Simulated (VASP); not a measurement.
# Quasiparticle energies of HgS in VASP, part 3 of 4

How does the gap of HgS change from the starting functional to GW? The cell has space group P3_221, a computed entry that need not be the common form of this compound. The start is a computed cell from the Materials Project.

VASP 6.6.1, plane waves and PAW; the level of theory is named at each step.

So far, gap on the k-mesh (eV): step 3 (ground state) 1.71.

**5. evGW0 (continued)**

Level of this step: evGW0 on PBE; plane waves and PAW (Hg_sv_GW, S_GW) (VASP).

OUTCAR, selected parts (step 5):

```text
   k-points           NKPTS =      6   k-points in BZ     NKDIM =     18   number of bands    NBANDS=    496

   NELECT =      78.0000    total number of electrons

 E-fermi :   3.1405

 QP shifts <psi_nk| G(iteration)W_0 |psi_nk>: iteration 1
 for sc-GW calculations column KS-energies equals QP-energies in previous step
 and V_xc(KS)=  KS-energies - (<T + V_ion + V_H > + <T+V_H+V_ion>^1  + <V_x>^1)
 k-point   1 :       0.0000    0.0000    0.0000
  band No.  KS-energies  QP-energies   sigma(KS)   V_xc(KS)     V^pw_x(r,r')   Z            occupation Imag(sigma)
    ...
     36       1.0792       0.1526     -14.3376     -13.1591     -16.0936       0.7863       2.0000       0.5515
     37       2.1881       1.1999     -14.9109     -13.6462     -17.0206       0.7814       2.0000       0.5962
     38       2.2725       1.3136     -15.3142     -14.0907     -17.3407       0.7837       2.0000       0.5661
     39       2.2725       1.3136     -15.3142     -14.0907     -17.3407       0.7837       2.0000       0.5661
     40       3.9937       4.5925     -13.5423     -14.2850     -11.0051       0.8064       0.0000      -0.3503
     41       5.7527       6.4006     -10.8058     -11.5967      -7.4812       0.8191       0.0000      -0.4940
     42       5.7527       6.4006     -10.8058     -11.5967      -7.4812       0.8191       0.0000      -0.4940
     43       6.9759       7.8121     -10.6551     -11.6705      -6.8850       0.8235       0.0000      -0.5669
    ...

 k-point   2 :       0.3333   -0.0000    0.0000
  band No.  KS-energies  QP-energies   sigma(KS)   V_xc(KS)     V^pw_x(r,r')   Z            occupation Imag(sigma)
    ...
     36       0.8701      -0.0945     -14.2167     -12.9927     -16.0231       0.7880       2.0000       0.5720
     37       1.4482       0.4335     -14.6975     -13.4135     -16.6251       0.7902       2.0000       0.5734
     38       1.8374       0.8389     -15.0566     -13.7878     -17.0974       0.7869       2.0000       0.5803
     39       2.0343       1.0443     -14.9798     -13.7213     -16.9583       0.7866       2.0000       0.5716
     40       4.9480       5.6746     -11.9751     -12.8719      -8.8556       0.8103       0.0000      -0.4362
     41       5.3374       6.0866     -12.0110     -12.9332      -8.7292       0.8125       0.0000      -0.4549
     42       5.9183       6.7564     -11.7280     -12.7571      -8.2388       0.8145       0.0000      -0.5083
     43       6.0992       6.6022      -9.0877      -9.6949      -5.7243       0.8286       0.0000      -0.4910
    ...

 QP shifts <psi_nk| G(iteration)W_0 |psi_nk>: iteration 2
 k-point   1 :       0.0000    0.0000    0.0000
  band No. old QP-enery  QP-energies   sigma(KS)   T+V_ion+V_H  V^pw_x(r,r')   Z            occupation Imag(sigma)
    ...
     36       0.1526      -0.0092     -14.2904      14.2383     -16.0936       0.7906       2.0000       0.5562
     37       1.1999       1.0257     -14.8563      15.8343     -17.0206       0.7850       2.0000       0.6063
     38       1.3136       1.1435     -15.2657      16.3632     -17.3407       0.7874       2.0000       0.5736
     39       1.3136       1.1435     -15.2657      16.3632     -17.3407       0.7874       2.0000       0.5736
     40       4.5925       4.6044     -13.6715      18.2787     -11.0051       0.8121       0.0000      -0.3777
     41       6.4006       6.4387     -10.9023      17.3494      -7.4812       0.8211       0.0000      -0.5109
     42       6.4006       6.4387     -10.9023      17.3494      -7.4812       0.8211       0.0000      -0.5109
     43       7.8121       7.8623     -10.7735      18.6465      -6.8850       0.8238       0.0000      -0.5958
    ...

 QP shifts <psi_nk| G(iteration)W_0 |psi_nk>: iteration 3
 k-point   1 :       0.0000    0.0000    0.0000
  band No. old QP-enery  QP-energies   sigma(KS)   T+V_ion+V_H  V^pw_x(r,r')   Z            occupation Imag(sigma)
    ...
     36      -0.0092      -0.0393     -14.2855      14.2383     -16.0936       0.7911       2.0000       0.5565
     37       1.0257       0.9940     -14.8490      15.8343     -17.0206       0.7859       2.0000       0.6078
     38       1.1435       1.1123     -15.2593      16.3632     -17.3407       0.7880       2.0000       0.5747
     39       1.1435       1.1123     -15.2593      16.3632     -17.3407       0.7880       2.0000       0.5747
     40       4.6044       4.5962     -13.6844      18.2787     -11.0051       0.8124       0.0000      -0.3797
     41       6.4387       6.4366     -10.9133      17.3494      -7.4812       0.8213       0.0000      -0.5128
     42       6.4387       6.4366     -10.9133      17.3494      -7.4812       0.8213       0.0000      -0.5128
     43       7.8623       7.8620     -10.7845      18.6465      -6.8850       0.8240       0.0000      -0.5983
    ...

 QP shifts <psi_nk| G(iteration)W_0 |psi_nk>: iteration 4
 k-point   1 :       0.0000    0.0000    0.0000
  band No. old QP-enery  QP-energies   sigma(KS)   T+V_ion+V_H  V^pw_x(r,r')   Z            occupation Imag(sigma)
    ...
     36      -0.0393      -0.0451     -14.2850      14.2383     -16.0936       0.7912       2.0000       0.5565
     37       0.9940       0.9880     -14.8480      15.8343     -17.0206       0.7859       2.0000       0.6080
     38       1.1123       1.1064     -15.2585      16.3632     -17.3407       0.7883       2.0000       0.5748
     39       1.1123       1.1064     -15.2585      16.3632     -17.3407       0.7883       2.0000       0.5748
     40       4.5962       4.5934     -13.6859      18.2787     -11.0051       0.8128       0.0000      -0.3798
     41       6.4366       6.4351     -10.9146      17.3494      -7.4812       0.8214       0.0000      -0.5131
     42       6.4366       6.4351     -10.9146      17.3494      -7.4812       0.8214       0.0000      -0.5131
     43       7.8620       7.8609     -10.7858      18.6465      -6.8850       0.8240       0.0000      -0.5986
    ...

[... 8 parts as in an earlier step ...]

[... 20 further parts left out ...]
```

This step gave:

```yaml
quasiparticle_gap_on_the_mesh: 3.476 eV
smallest_direct_quasiparticle_gap_on_the_mesh: 3.487 eV
gap_of_the_starting_orbitals_on_the_mesh: 1.706 eV
```

QP gap by iteration, by row:

```csv
iteration,gap (eV),direct gap (eV)
1,3.268,3.279
2,3.45,3.461
3,3.473,3.484
4,3.477,3.487
```

GW takes the gap from 1.706 to 3.476 eV. The last pass still moved it by +3 meV. Spin-orbit coupling is left out. The value holds for 496 bands, ENCUTGW = 120 eV and this mesh, and isn't shown to be converged in them. VASP warns that the automatic setting of its frequency mesh failed and advises more k points, so the value is in doubt.

**6. Orbitals for another starting point**

This step: PBE; plane waves and PAW (Hg_sv_GW, S_GW) (VASP 6.6.1).

A hybrid converges faster from good orbitals, so a cheap PBE run writes WAVECAR first.

File INCAR:

```
SYSTEM = HgS
PREC = Accurate
ENCUT = 330
EDIFF = 1E-05
NELM = 100
ISMEAR = 0
SIGMA = 0.01
LREAL = .FALSE.
ALGO = Normal
GGA = PE
NBANDS = 48
LORBIT = 11
LWAVE = .TRUE.
LCHARG = .FALSE.
KPAR = 2
NCORE = 4
```

File POSCAR:

```
HgS
1.0
    4.4307081365      0.0000000000      0.0000000000
   -2.2153540683      3.8371058030      0.0000000000
    0.0000000000      0.0000000000      9.7455910000
Hg S
3 3
Direct
    0.2397841910      0.0000000000      0.6666666700
    0.7602158090      0.7602158090      0.0000000000
    0.0000000000      0.2397841910      0.3333333300
    0.5450416270      0.0000000000      0.1666666700
    0.4549583730      0.4549583730      0.5000000000
    0.0000000000      0.5450416270      0.8333333300
```

File KPOINTS:

```
Automatic mesh
0
Gamma
3 3 2
0 0 0
```

The projector-augmented-wave data sets are Hg_sv_GW and S_GW (PBE family, release 64).

On the command line:

```bash
> mpirun -np 8 vasp_std
```

Output:

```text
[banner, memory and clock lines left out]
running    8 mpi-ranks, on    1 nodes
 distrk:  each k-point on    4 cores,    2 groups
 distr:  one band on    4 cores,    1 groups

 POSCAR found type information on POSCAR HgS
 POSCAR found :  2 types and       6 ions
 LDA part: xc-table for (Slater+PW92), standard interpolation
 POSCAR, INCAR and KPOINTS ok, starting setup
 FFT: planning ... GRIDC
 FFT: planning ... GRID_SOFT
 FFT: planning ... GRID
 WAVECAR not read
 entering main loop
       N       E                     dE             d eps       ncg     rms          rms(c)
DAV:   1     0.829287393782E+03    0.82929E+03   -0.41484E+04   680   0.122E+03
DAV:   2     0.585707071058E+02   -0.77072E+03   -0.72106E+03   672   0.640E+02
DAV:   3    -0.113474019324E+02   -0.69918E+02   -0.67992E+02   760   0.157E+02
DAV:   4    -0.154169149330E+02   -0.40695E+01   -0.40582E+01   896   0.450E+01
DAV:   5    -0.155178265673E+02   -0.10091E+00   -0.10089E+00   824   0.489E+00    0.466E+01
DAV:   6    -0.135901790839E+02    0.19276E+01   -0.44422E+00   912   0.185E+01    0.355E+01
DAV:   7    -0.136783189532E+02   -0.88140E-01   -0.20486E+00   696   0.768E+00    0.488E+00
DAV:   8    -0.135398711308E+02    0.13845E+00   -0.48354E-01   744   0.411E+00    0.789E-01
[... 1 cycle as in an earlier step ...]
DAV:  10    -0.135427370866E+02    0.19775E-03   -0.37950E-03   840   0.520E-01    0.136E-01
DAV:  11    -0.135428167714E+02   -0.79685E-04   -0.33191E-04   688   0.105E-01    0.146E-01
DAV:  12    -0.135427994676E+02    0.17304E-04   -0.14078E-04   824   0.901E-02    0.271E-02
DAV:  13    -0.135428018762E+02   -0.24086E-05   -0.14995E-05   504   0.211E-02
   1 F= -.13542802E+02 E0= -.13542802E+02  d E =-.334620-165
 writing wavefunctions
```

The job ended after 8 s (8 MPI ranks of AMD EPYC 7R43, shared host; peak memory 1 GiB; 57 s of CPU time).

Parts of OUTCAR (step 6):

```text
   NELECT =      78.0000    total number of electrons

 E-fermi :   2.4800

 k-point     1 :       0.0000    0.0000    0.0000
  band No.  band energies     occupation
    ...
     35       1.0787      2.00000
     36       1.0787      2.00000
     37       2.1876      2.00000
     38       2.2720      2.00000
     39       2.2720      2.00000
     40       3.9933      0.00000
     41       5.7524      0.00000
     42       5.7524      0.00000
     43       6.9757      0.00000
     44       6.9757      0.00000
    ...

  Total       -0.9387642     -0.9387642     -1.4695434      0.0000000      0.0000000      0.0000000
  in kB       -9.0778287     -9.0778287    -14.2104521      0.0000000      0.0000000      0.0000000
  external PRESSURE =     -10.7887032 kB  Pullay stress =       0.0000000 kB

 POSITION                                       TOTAL-FORCE (eV/Angst)
 -----------------------------------------------------------------------------------
      1.06241      0.00000      6.49706        -0.016759      0.000000      0.000000
      1.68415      2.91703      0.00000         0.008379      0.014513     -0.000000
     -0.53121      0.92008      3.24853         0.008379     -0.014513     -0.000000
      2.41492      0.00000      1.62427         0.018046      0.000000     -0.000000
      1.00789      1.74572      4.87280        -0.009023     -0.015628     -0.000000
     -1.20746      2.09138      8.12133        -0.009023      0.015628      0.000000
 -----------------------------------------------------------------------------------
    total drift:                               -0.000073      0.000032     -0.000000

  FREE ENERGIE OF THE ION-ELECTRON SYSTEM (eV)
  ---------------------------------------------------
  free  energy   TOTEN  =       -13.5428018762 eV

  energy  without entropy=      -13.5428018762  energy(sigma->0) =      -13.54280188

[... 9 parts as in an earlier step ...]

[... 8 further parts left out ...]
```

This step gave:

```
pressure          : -1.079 GPa
gap on the k-mesh : 1.707 eV
```

The run ends at a pressure of -1.08 GPa, with forces up to 0.018 eV/Å.

**7. Another starting point**

This step: HSE06; plane waves and PAW (Hg_sv_GW, S_GW) (VASP 6.6.1).

To see how much the result owes to its start, the ground state is made again with HSE06. A small SIGMA keeps every occupation at zero or full.

File INCAR:

```
SYSTEM = HgS
PREC = Accurate
ENCUT = 330
EDIFF = 1E-08
NELM = 100
ISMEAR = 0
SIGMA = 0.01
LREAL = .FALSE.
ALGO = Normal
LHFCALC = .TRUE.
AEXX = 0.25
GGA = PE
HFSCREEN = 0.2
LASPH = .TRUE.
NBANDS = 48
PRECFOCK = Fast
LORBIT = 11
LWAVE = .TRUE.
LCHARG = .FALSE.
KPAR = 2
```

POSCAR is that of step 6.

KPOINTS is that of step 6.

The WAVECAR or CHGCAR of an earlier step is read.

On the command line:

```bash
> mpirun -np 8 vasp_std
```

Output:

```text
[banner, memory and clock lines left out]
running    8 mpi-ranks, on    1 nodes
 distrk:  each k-point on    4 cores,    2 groups
 distr:  one band on    1 cores,    4 groups

 POSCAR found type information on POSCAR HgS
 POSCAR found :  2 types and       6 ions
 [... a notice as in an earlier step ...]

 LDA part: xc-table for (Slater+PW92), standard interpolation
 found WAVECAR, reading the header
 POSCAR, INCAR and KPOINTS ok, starting setup
 FFT: planning ... GRIDC
 FFT: planning ... GRID_SOFT
 FFT: planning ... GRID
 reading WAVECAR
 the WAVECAR file was read successfully
 initial charge from wavefunction
 entering main loop
       N       E                     dE             d eps       ncg     rms          rms(c)
DAV:   1    -0.174113511280E+02   -0.17411E+02   -0.14955E+00   768   0.999E+00    0.273E+00
DAV:   2    -0.174342519052E+02   -0.22901E-01   -0.16874E-01   768   0.267E+00    0.189E+00
DAV:   3    -0.174304955241E+02    0.37564E-02   -0.16278E-02   872   0.104E+00    0.106E+00
[... 5 lines left out ...]
DAV:   9    -0.174290182171E+02    0.49739E-05   -0.23232E-06   808   0.866E-03    0.365E-02
DAV:  10    -0.174290163625E+02    0.18546E-05   -0.75866E-07   744   0.514E-03    0.213E-02
DAV:  11    -0.174290155919E+02    0.77067E-06   -0.32292E-07   752   0.327E-03    0.124E-02
DAV:  12    -0.174290152197E+02    0.37216E-06   -0.12569E-07   600   0.205E-03    0.726E-03
DAV:  13    -0.174290150156E+02    0.20409E-06   -0.51925E-08   600   0.139E-03    0.427E-03
DAV:  14    -0.174290148934E+02    0.12224E-06   -0.21447E-08   472   0.101E-03    0.253E-03
DAV:  15    -0.174290148154E+02    0.77998E-07   -0.11851E-08   416   0.796E-04    0.150E-03
DAV:  16    -0.174290147632E+02    0.52216E-07   -0.66106E-09   328   0.645E-04    0.893E-04
DAV:  17    -0.174290147304E+02    0.32764E-07   -0.39104E-09   312   0.518E-04    0.536E-04
DAV:  18    -0.174290147061E+02    0.24260E-07   -0.25349E-09   288   0.425E-04    0.322E-04
DAV:  19    -0.174290146915E+02    0.14643E-07   -0.15883E-09   288   0.343E-04    0.197E-04
DAV:  20    -0.174290146796E+02    0.11885E-07   -0.10035E-09   288   0.264E-04    0.121E-04
DAV:  21    -0.174290146725E+02    0.70850E-08   -0.63129E-10   288   0.208E-04
   1 F= -.17429015E+02 E0= -.17429015E+02  d E =0.000000E+00
 writing wavefunctions
```

Elapsed: 8.3 min, on 8 MPI ranks; peak memory 1.9 GiB; 66 min of CPU time.

OUTCAR, selected parts (step 7):

```text
   k-points           NKPTS =      6   k-points in BZ     NKDIM =     18   number of bands    NBANDS=     48

   NELECT =      78.0000    total number of electrons

  exchange ACFDT corr.  =         0.00000000  see jH, gK, PRB 81, 115126

 E-fermi :   1.7740

 k-point     1 :       0.0000    0.0000    0.0000
  band No.  band energies     occupation
    ...
     35       0.4097      2.00000
     36       0.4097      2.00000
     37       1.4285      2.00000
     38       1.5431      2.00000
     39       1.5433      2.00000
     40       4.2348      0.00000
     41       6.1165      0.00000
     42       6.1167      0.00000
     43       7.5333      0.00000
     44       7.5334      0.00000
    ...

 POSITION                                       TOTAL-FORCE (eV/Angst)
 -----------------------------------------------------------------------------------
      1.06241      0.00000      6.49706        -0.027631      0.000000      0.000000
      1.68415      2.91703      0.00000         0.013815      0.023929     -0.000000
     -0.53121      0.92008      3.24853         0.013815     -0.023929     -0.000000
      2.41492      0.00000      1.62427         0.320584      0.000000     -0.000000
      1.00789      1.74572      4.87280        -0.160292     -0.277634     -0.000000
     -1.20746      2.09138      8.12133        -0.160292      0.277634     -0.000000
 -----------------------------------------------------------------------------------
    total drift:                                0.000047      0.000080      0.000010

  FREE ENERGIE OF THE ION-ELECTRON SYSTEM (eV)
  ---------------------------------------------------
  free  energy   TOTEN  =       -17.4290146725 eV

  energy  without entropy=      -17.4290146725  energy(sigma->0) =      -17.42901467

[... 8 parts as in an earlier step ...]

[... 8 further parts left out ...]
```

The k-mesh is coarse for exact exchange; levels may shift by about 0.1 eV on a finer one. The PAW data sets were made with PBE, which is usual practice but a small mismatch for other functionals.

This step gave:

* free energy (TOTEN): -17.43 eV
* Fermi energy: 1.774 eV
* gap on the k-mesh: 2.681 eV
* least direct gap on the k-mesh: 2.692 eV

**8. Empty bands, functional HSE06**

The next step needs empty bands that the ground-state run didn't converge, so the Hamiltonian is diagonalised exactly for NBANDS bands, in a single step. LOPTICS writes the k-derivatives of the orbitals (WAVEDER), which give the long-wavelength limit of the screening.

File INCAR:

```
SYSTEM = HgS
PREC = Accurate
ENCUT = 330
ISMEAR = 0
SIGMA = 0.01
LREAL = .FALSE.
LHFCALC = .TRUE.
AEXX = 0.25
GGA = PE
HFSCREEN = 0.2
LASPH = .TRUE.
NBANDS = 496
PRECFOCK = Fast
ALGO = Exact
NELM = 1
LWAVE = .TRUE.
LCHARG = .FALSE.
LOPTICS = .TRUE.
NEDOS = 1000
CSHIFT = 0.1
```

POSCAR is that of step 7.

KPOINTS is that of step 7.

The WAVECAR or CHGCAR of an earlier step is read.

On the command line:

```bash
> mpirun -np 8 vasp_std
```

Output:

```text
[... set-up lines as in an earlier step ...]
 entering main loop
       N       E                     dE             d eps       ncg     rms          rms(c)
DIA:   1    -0.174290146269E+02   -0.17429E+02    0.00000E+00     0   0.000E+00
   1 F= -.17429015E+02 E0= -.17429015E+02  d E =-.104613E-79
 writing wavefunctions
 optical routines
 imaginary and real dielectric function
 recalculating local potential from charge density
 direction            1
 direction            2
 direction            3
```

The job ended after 18 min (8 MPI ranks; peak memory 3.3 GiB).

**Going back to the frequency grid**

Before these numbers are used, one warning in the log of the evGW0 run needs an answer:

```text
 -----------------------------------------------------------------------------
|                                                                             |
|           W    W    AA    RRRRR   N    N  II  N    N   GGGG   !!!           |
|           W    W   A  A   R    R  NN   N  II  NN   N  G    G  !!!           |
|           W    W  A    A  R    R  N N  N  II  N N  N  G       !!!           |
|           W WW W  AAAAAA  RRRRR   N  N N  II  N  N N  G  GGG   !            |
|           WW  WW  A    A  R   R   N   NN  II  N   NN  G    G                |
|           W    W  A    A  R    R  N    N  II  N    N   GGGG   !!!           |
|                                                                             |
|     Automatic setting of frequency mesh for GW failed. Frequency mesh       |
|     properly not suitable for determining QP energies. Consider             |
|     increasing number of kpoints.                                           |
|                                                                             |
 -----------------------------------------------------------------------------
```

The input set NOMEGA = 48 and nothing else about the grid, which reaches 244 eV with a spacing of 1.53 eV near 10 eV. Its first step, 1.64 eV, is too large beside a starting gap of 1.71 eV. The warning suggests more k points, but the grid itself can be refined on the same mesh. A coarse grid also brings a wide broadening, because the default CSHIFT goes as OMEGAMAX/NOMEGA, and that shifts the quasiparticle levels.

The cure is more frequencies, with the end of the grid's dense part (OMEGAMAX) set by hand. CSHIFT is fixed as well, or the broadening would change with every grid. After a fresh ground state and empty bands, the GW step runs with these changes:

```diff
-NOMEGA = 48
+NOMEGA = 384
+MAXMEM = 1400
+OMEGAMAX = 30
+CSHIFT = 0.2
```

MAXMEM only caps each rank's memory. Started by `mpirun -np 31 vasp_std`, it gives these band edges in OUTCAR:

```text
 k-point   4 :       0.0000    0.0000    0.5000
  band No. old QP-enery  QP-energies   sigma(KS)   T+V_ion+V_H  V^pw_x(r,r')   Z            occupation Imag(sigma)
    ...
     39       1.4813       1.4724     -14.9873      16.4564     -17.4305       0.7286       2.0000       0.0492
    ...
 k-point   1 :       0.0000    0.0000    0.0000
  band No. old QP-enery  QP-energies   sigma(KS)   T+V_ion+V_H  V^pw_x(r,r')   Z            occupation Imag(sigma)
    ...
     40       4.3798       4.3743     -13.9060      18.2787     -11.0051       0.7673       0.0000      -0.0348
```

One finer run alone wouldn't show convergence, so it is part of a series:

| run | NOMEGA | OMEGAMAX (eV) | CSHIFT (eV) | spacing near 10 eV (eV) | grid warning | gap (eV) | wall time |
| --- | --- | --- | --- | --- | --- | --- | --- |
| first run | 48 | default | default | 1.53 | yes | 3.476 | 26 min |
| the same again | 48 | default | default | 1.53 | yes | 3.480 | 7.3 min |
| test | 192 | 30 | 0.4 | 0.30 | no | 2.920 | 13 min |
| test | 192 | 30 | 0.2 | 0.30 | no | 2.901 | 13 min |
| rerun | 384 | 30 | 0.2 | 0.15 | no | 2.902 | 19 min |

Doubling the grid from 192 to 384 points moves the gap by 1 meV, and the warning is gone. Halving the broadening from 0.4 to 0.2 eV moves it by 19 meV. So the frequency integration is now good to about 0.02 eV. The first run was on 8 MPI ranks of AMD EPYC 7R43 (Zen 3), shared host. The new runs used another build of VASP 6.6.1, on 31 MPI ranks of AMD EPYC (Zen 4) in a virtual machine, shared host.

The quasiparticle gap on this mesh is 2.90 eV, not 3.48 eV: the first grid put it 0.57 eV (20 %) too high. The GW correction to the starting gap is +1.20 eV in place of +1.77 eV. The smallest direct gap goes from 3.49 to 2.91 eV. Anything else that rests on VASP's first quasiparticle levels still carries the first grid's error. Convergence in the bands, the response cutoff and the k mesh is a separate matter, which this test doesn't settle.

[end of part 3 of 4]

[Lines on the potential files, build, host, timing and source positions are cut from VASP's logs without a mark.]

[Logs are printed without paths, hosts, clocks, repeated set-up lines and the standing remarks that a program may print on its own settings, such as how far it seeks lower states.]

[Hosts, paths, dates, database ids (printed as entryN), source tags and the programs' standing remarks are cut or masked in the printed files.]

[Pressures printed for these runs are not shown converged in the cutoff: they can be off by several GPa and have the wrong sign.]

[In band tables of VASP the shares of atoms and orbitals are scaled to a sum of 1 inside the atoms' spheres.]
